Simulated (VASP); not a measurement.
A run of VASP 6.6.1:

The input INCAR:

```
SYSTEM = MgO
PREC = Accurate ; ENCUT = 600
EDIFF = 1E-6 ; ISMEAR = 0
SIGMA = 0.01 ; LREAL = .FALSE.
LASPH = .TRUE. ; NELM = 120
ALGO = Normal ; ISIF = 2
LWAVE = .FALSE. ; LCHARG = .FALSE.
NBANDS = 15 ; GGA_COMPAT = .FALSE.
```

The input KPOINTS:

```
Automatic mesh
0
G
  10 10 10
  0 0 0
```

Contents of POSCAR:

```
MgO
1.0
    0.0000000000      2.0642571777      2.0642571777
    2.0642571777      0.0000000000      2.0642571777
    2.0642571777      2.0642571777      0.0000000000
Mg O
1 1
Direct
    0.0000000000      0.0000000000      0.0000000000
    0.5000000000      0.5000000000      0.5000000000
```

Potentials or basis: VASP PAW LDA potentials, release 64 (Mg_sv, O).

Command:

```bash
$ cat potpaw_LDA.64/Mg_sv/POTCAR potpaw_LDA.64/O/POTCAR > POTCAR
$ mpirun -np 1 vasp_std > vasp.out
```

Hardware: 1 thread of AMD EPYC 7R13 Processor (Zen 3), on a shared host.

Q: Estimate the wall time of this run.

A: Wall time 14 s on 1 thread of AMD EPYC 7R13 Processor (Zen 3), on a shared host, peak memory 0.1 GiB. Counts: scf iterations 12, k points 47.

A second look at the settings:

There is a fault in the input of the VASP run above. ENCUT = 600 eV leaves little margin over the default cutoff (ENMAX) of the Mg_sv potential. An incomplete basis shows most in the stress, where it acts as a false pressure (Pulay stress), and so also in a relaxed cell. The usual choice for stresses is about 1.3 times the largest ENMAX.

So the calculation was run again with this line in the INCAR, all else as before:

```
ENCUT = 650
```

|  | first run | second run |
| --- | --- | --- |
| pressure (GPa) | 4.48 | 4.07 |

With the change the pressure falls by 0.41 GPa. As far as this setting goes, the second run's values are the better ones. The other settings and the input cell are as before, and weren't tested.

Both runs used VASP 6.6.1, the later one in a build with local bug fixes that don't change this comparison. The second took 12 s on one core of an Intel Xeon Platinum 8375C, on a shared host.
